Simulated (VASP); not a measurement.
# MgO2 (R-3m) in VASP: notebook, part 2 of 2

VASP 6.6.1. The steps go on from the part before.

### 3 Single point, PBEsol

Input file INCAR:

```
ALGO = Normal
EDIFF = 1E-6
ENCUT = 600
GGA = PS
GGA_COMPAT = F
ISIF = 2
ISMEAR = 0
LASPH = T
LCHARG = F
LREAL = F
LWAVE = F
NBANDS = 18
NELM = 120
PREC = Accurate
SIGMA = 0.02
```

Input file KPOINTS:

```
k-points
0
Gamma
  12 12 12
```

Input file POSCAR:

```
MgO2
1.0
    1.5839843869      0.9145138122      3.4568788297
   -1.5839843869      0.9145138122      3.4568788297
    0.0000000000     -1.8290276243      3.4568788297
Mg O
1 2
Direct
    0.0000000000      0.0000000000      0.0000000000
    0.4291840376      0.4291840376      0.4291840376
    0.5708159624      0.5708159624      0.5708159624
```

Potentials or basis: VASP PAW PBE potentials, release 64 (Mg_sv, O).

Launch:

```console
$ cat potpaw_PBE.64/Mg_sv/POTCAR potpaw_PBE.64/O/POTCAR > POTCAR
$ mpirun -np 1 vasp_std > vasp.out
```

OUTCAR:

```text
EDIFF = 1E-6
   ENCUT = 600
   GGA = PS
   ISIF = 2
   ISMEAR = 0
   LASPH = T
   LREAL = F
   NELM = 120
   PREC = Accurate

 ion  position               nearest neighbor table
   1  0.000  0.000  0.000-   3 2.08   3 2.08   2 2.08   2 2.08   3 2.08   2 2.08
   2  0.429  0.429  0.429-   3 1.47   1 2.08   1 2.08   1 2.08
   3  0.571  0.571  0.571-   2 1.47   1 2.08   1 2.08   1 2.08

  LATTYP: Found a trigonal (rhomboedric) cell.
 ALAT       =     3.9109274212
 COS(alpha) =     0.6719256509

  Lattice vectors:

 A1 = (   1.5839843869,   0.9145138122,   3.4568788297)
 A2 = (  -1.5839843869,   0.9145138122,   3.4568788297)
 A3 = (   0.0000000000,  -1.8290276243,   3.4568788297)

Analysis of symmetry for initial positions (statically):
=====================================================================
 Subroutine PRICEL returns:
 Original cell was already a primitive cell.

 Routine SETGRP: Setting up the symmetry group for a
 trigonal (rhombohedral) supercell.

 Subroutine GETGRP returns: Found 12 space group operations
 (whereof 12 operations were pure point group operations)
 out of a pool of 12 trial point group operations.

The static configuration has the point symmetry D_3d.

Analysis of symmetry for dynamics (positions and initial velocities):
=====================================================================
 Subroutine PRICEL returns:
 Original cell was already a primitive cell.

 Routine SETGRP: Setting up the symmetry group for a
 trigonal (rhombohedral) supercell.

 Subroutine GETGRP returns: Found 12 space group operations
 (whereof 12 operations were pure point group operations)
 out of a pool of 12 trial point group operations.

The dynamic configuration has the point symmetry D_3d.

 Subroutine INISYM returns: Found 12 space group operations
[... 108 lines left out ...]
   TEBEG  =    0.0;   TEEND  =   0.0 temperature during run
   PSTRESS=    0.0 pullay stress
   NELECT =      22.0000    total number of electrons
   NUPDOWN=      -1.0000    fix difference up-down
   EMIN   =  10.00;   EMAX   =-10.00  energy-range for DOS
   EFERMI =   0.00;   METHOD = LEGACY
   ISMEAR =     0;   SIGMA  =   0.02  broadening in eV -4-tet -1-fermi 0-gaus
   EFERMI_NEDOS =   21; number of points for ismear=-14 and -15
   IALGO  =     38    algorithm
   IMIX   =      4    mixing-type and parameters
     AMIX     =   0.40;   BMIX     =  1.00
     AMIX_MAG =   1.60;   BMIX_MAG =  1.00
  volume/ion in A,a.u.               =      10.02        67.59
  Fermi-wavevector in a.u.,A,eV,Ry     =   1.475560  2.788404 29.623655  2.177277
  Thomas-Fermi vector in A             =   2.590194
   LORBIT       =      0    0 simple, 1 ext, 2 COOP (PROOUT), +10 PAW based schemes
   GGA     = PS    functional components
   LHFCALC =     F    Hartree Fock is set to
   AEXX    =    0.0000 exact exchange contribution
   IVDW    =     0    specifies the selected vdW correction
   LEPSILON=     F    determine dielectric tensor
   LRPA    =     F    only Hartree local field effects (RPA)
 non-spin polarized calculation
 Gauss-broadening in eV      SIGMA  =   0.02
  energy-cutoff  :      600.00
  volume of cell :       30.05
 maximum number of plane-waves:      1021
   NGX = 15   NGY = 15   NGZ = 15

 number of electron      21.9999999 magnetization

 Free energy of the ion-electron system (eV)
  ---------------------------------------------------
  ext. energy  EPLUGINS =         0.00000000
  ---------------------------------------------------
  free energy    TOTEN  =       -17.20889584 eV

  energy without entropy =      -17.20889584  energy(sigma->0) =      -17.20889584

 E-fermi :   2.8802     XC(G=0): -10.8018

 val. band max:        2.7847870715   @ k =   0.5000   0.5000   0.5000
 cond. band min:       5.2474951131   @ k =   0.5000   0.5000   0.5000
 fundamental gap:      2.4627080416
 Fermi energy:         2.8801818110

 k-point     1 :       0.0000    0.0000    0.0000
  band No.  band energies     occupation
      1     -70.2512      2.00000
      2     -37.2248      2.00000
      3     -37.1955      2.00000
      4     -37.1955      2.00000
      5     -18.8935      2.00000
      6     -11.6903      2.00000
[... 481 lines left out ...]
      5     -18.3099      2.00000
      6     -12.0771      2.00000
[... 10 lines left out ...]
     17      17.4575      0.00000
     18      20.2053      0.00000

 [... further k-points ...]
[... 5 lines left out ...]
  --------------------------------------------------------------------------------------
  -------------------------------------------------------------------------------------
  Total       -0.0680566     -0.0680566      0.2295770      0.0000000      0.0000000      0.0000000
  in kB       -3.6291460     -3.6291460     12.2422810      0.0000000      0.0000000      0.0000000
  external PRESSURE =       1.6613296 kB  Pullay stress =       0.0000000 kB

 VOLUME and BASIS-vectors are now :
 -----------------------------------------------------------------------------
  energy-cutoff  :      600.00
  volume of cell :       30.05
      direct lattice vectors                 reciprocal lattice vectors
     1.583984387  0.914513812  3.456878830     0.315659677  0.182246200  0.096426097
    -1.583984387  0.914513812  3.456878830    -0.315659677  0.182246200  0.096426097
     0.000000000 -1.829027624  3.456878830     0.000000000 -0.364492399  0.096426097

 POSITION                                       TOTAL-FORCE (eV/Angst)
 -----------------------------------------------------------------------------------
      0.00000      0.00000      0.00000         0.000000      0.000000     -0.000000
      0.00000      0.00000      4.45091         0.000000     -0.000000     -0.178932
      0.00000      0.00000      5.91972         0.000000      0.000000      0.178932
 -----------------------------------------------------------------------------------
    total drift:                               -0.000000     -0.000000      0.000000

  FREE ENERGIE OF THE ION-ELECTRON SYSTEM (eV)
  ---------------------------------------------------
  free  energy   TOTEN  =       -17.2088958377 eV

  energy  without entropy=      -17.2088958377  energy(sigma->0) =      -17.20889584
```

OSZICAR:

```text
N       E                     dE             d eps       ncg     rms          rms(c)
DAV:   1     0.188854648130E+03    0.18885E+03   -0.15161E+04  6820   0.151E+03
DAV:   2    -0.106998629133E+02   -0.19955E+03   -0.19440E+03  8248   0.400E+02
DAV:   3    -0.184097479032E+02   -0.77099E+01   -0.76756E+01  8866   0.794E+01
DAV:   4    -0.185316652881E+02   -0.12192E+00   -0.12183E+00  8264   0.950E+00
DAV:   5    -0.185344718873E+02   -0.28066E-02   -0.28065E-02  8044   0.110E+00    0.929E+00
DAV:   6    -0.173460602708E+02    0.11884E+01   -0.22704E+00  7336   0.106E+01    0.416E+00
DAV:   7    -0.172174328634E+02    0.12863E+00   -0.26149E-01  8684   0.389E+00    0.175E+00
DAV:   8    -0.172082943337E+02    0.91385E-02   -0.50691E-02  7124   0.196E+00    0.248E-01
DAV:   9    -0.172088476161E+02   -0.55328E-03   -0.75069E-03  8508   0.591E-01    0.112E-01
DAV:  10    -0.172088550039E+02   -0.73878E-05   -0.84730E-04  7266   0.229E-01    0.324E-02
DAV:  11    -0.172088930942E+02   -0.38090E-04   -0.74460E-05  7374   0.645E-02    0.793E-03
DAV:  12    -0.172088954787E+02   -0.23845E-05   -0.42774E-06  8920   0.150E-02    0.224E-03
DAV:  13    -0.172088958377E+02   -0.35900E-06   -0.41332E-07  5744   0.533E-03
   1 F= -.17208896E+02 E0= -.17208896E+02  d E =-.175213E-14
```

stdout:

```text
POSCAR found type information on POSCAR MgO
 POSCAR found :  2 types and       3 ions
 scaLAPACK will be used
 -----------------------------------------------------------------------------
|                                                                             |
|                                                                             |
|     You enforced a specific xc type in the INCAR file but a different [...] |
|     I HOPE YOU KNOW WHAT YOU ARE DOING!                                     |
|                                                                             |
 -----------------------------------------------------------------------------

 LDA part: xc-table for (Slater+PW92), standard interpolation
 POSCAR, INCAR and KPOINTS ok, starting setup
 FFT: planning ... GRIDC
 FFT: planning ... GRID_SOFT
 FFT: planning ... GRID
 WAVECAR not read
 entering main loop
```

Wall time 40 s (1 thread of Intel Xeon 6975P-C (Granite Rapids), shared host); peak memory 0.24 GiB.

What came out:

```
Free energy            : -17.2089 eV
Pressure               : 0.2 GPa
Largest force          : 0.179 eV/Å
Band gap on the k mesh : 2.46 eV, direct
```

Forces in eV/Å, atoms in the order of the input:
```
Mg   0.000  0.000  0.000
O    0.000  0.000 -0.179
O    0.000  0.000  0.179
```

Levels at points of the mesh, in eV from the valence-band top:
```tsv
k point	band 7	band 8	band 9	band 10	band 11	band 12	band 13	band 14	band 15	band 16
(0.00, 0.00, 0.00)	-8.02	-3.52	-3.52	-0.86	-0.86	4.60	5.04	12.25	13.98	14.78
(0.50, 0.00, 0.00)	-6.94	-6.36	-3.89	-1.31	-1.19	4.35	8.59	10.42	12.67	14.21
(0.50, 0.50, 0.00)	-6.27	-5.68	-4.56	-2.25	-0.16	3.70	7.73	11.11	12.57	12.93
(0.50, 0.50, 0.50)	-5.12	-4.06	-4.06	0.00	0.00	2.46	4.85	9.65	14.28	14.28
```

Caveat: the cutoff is under 1.25 times the usual one of these potentials, so pressure, stress and relaxed cells hold a basis-set (Pulay) error; the PAW data sets were made with another functional, which shifts forces and pressure a little. A k mesh can miss the band edges.

A closer look at the VASP input:

There is a fault in the input of one of the VASP runs behind these results (MgO2, PBEsol, 12×12×12 mesh, Mg_sv). ENCUT = 600 eV leaves little margin over the default cutoff (ENMAX) of the Mg_sv potential. An incomplete basis shows most in the stress, where it acts as a false pressure (Pulay stress), and so also in a relaxed cell. The usual choice for stresses is about 1.3 times the largest ENMAX.

The run was repeated with this line in the INCAR, and nothing else changed:

```
ENCUT = 650
```

|  | first run | second run |
| --- | --- | --- |
| pressure (GPa) | 0.17 | -0.12 |
| gap on the k mesh (eV) | 2.46 | 2.46 |
| largest force on an atom (eV/Å) | 0.179 | 0.170 |

With the change the pressure falls by 0.29 GPa. As far as this setting goes, the second run's values are the better ones. The other settings and the input cell are as before, and weren't tested.

Both runs used VASP 6.6.1, the later one in a build with local bug fixes that don't change this comparison. The second took 98 s on one core of an Intel Xeon 6975P-C, on a shared host.
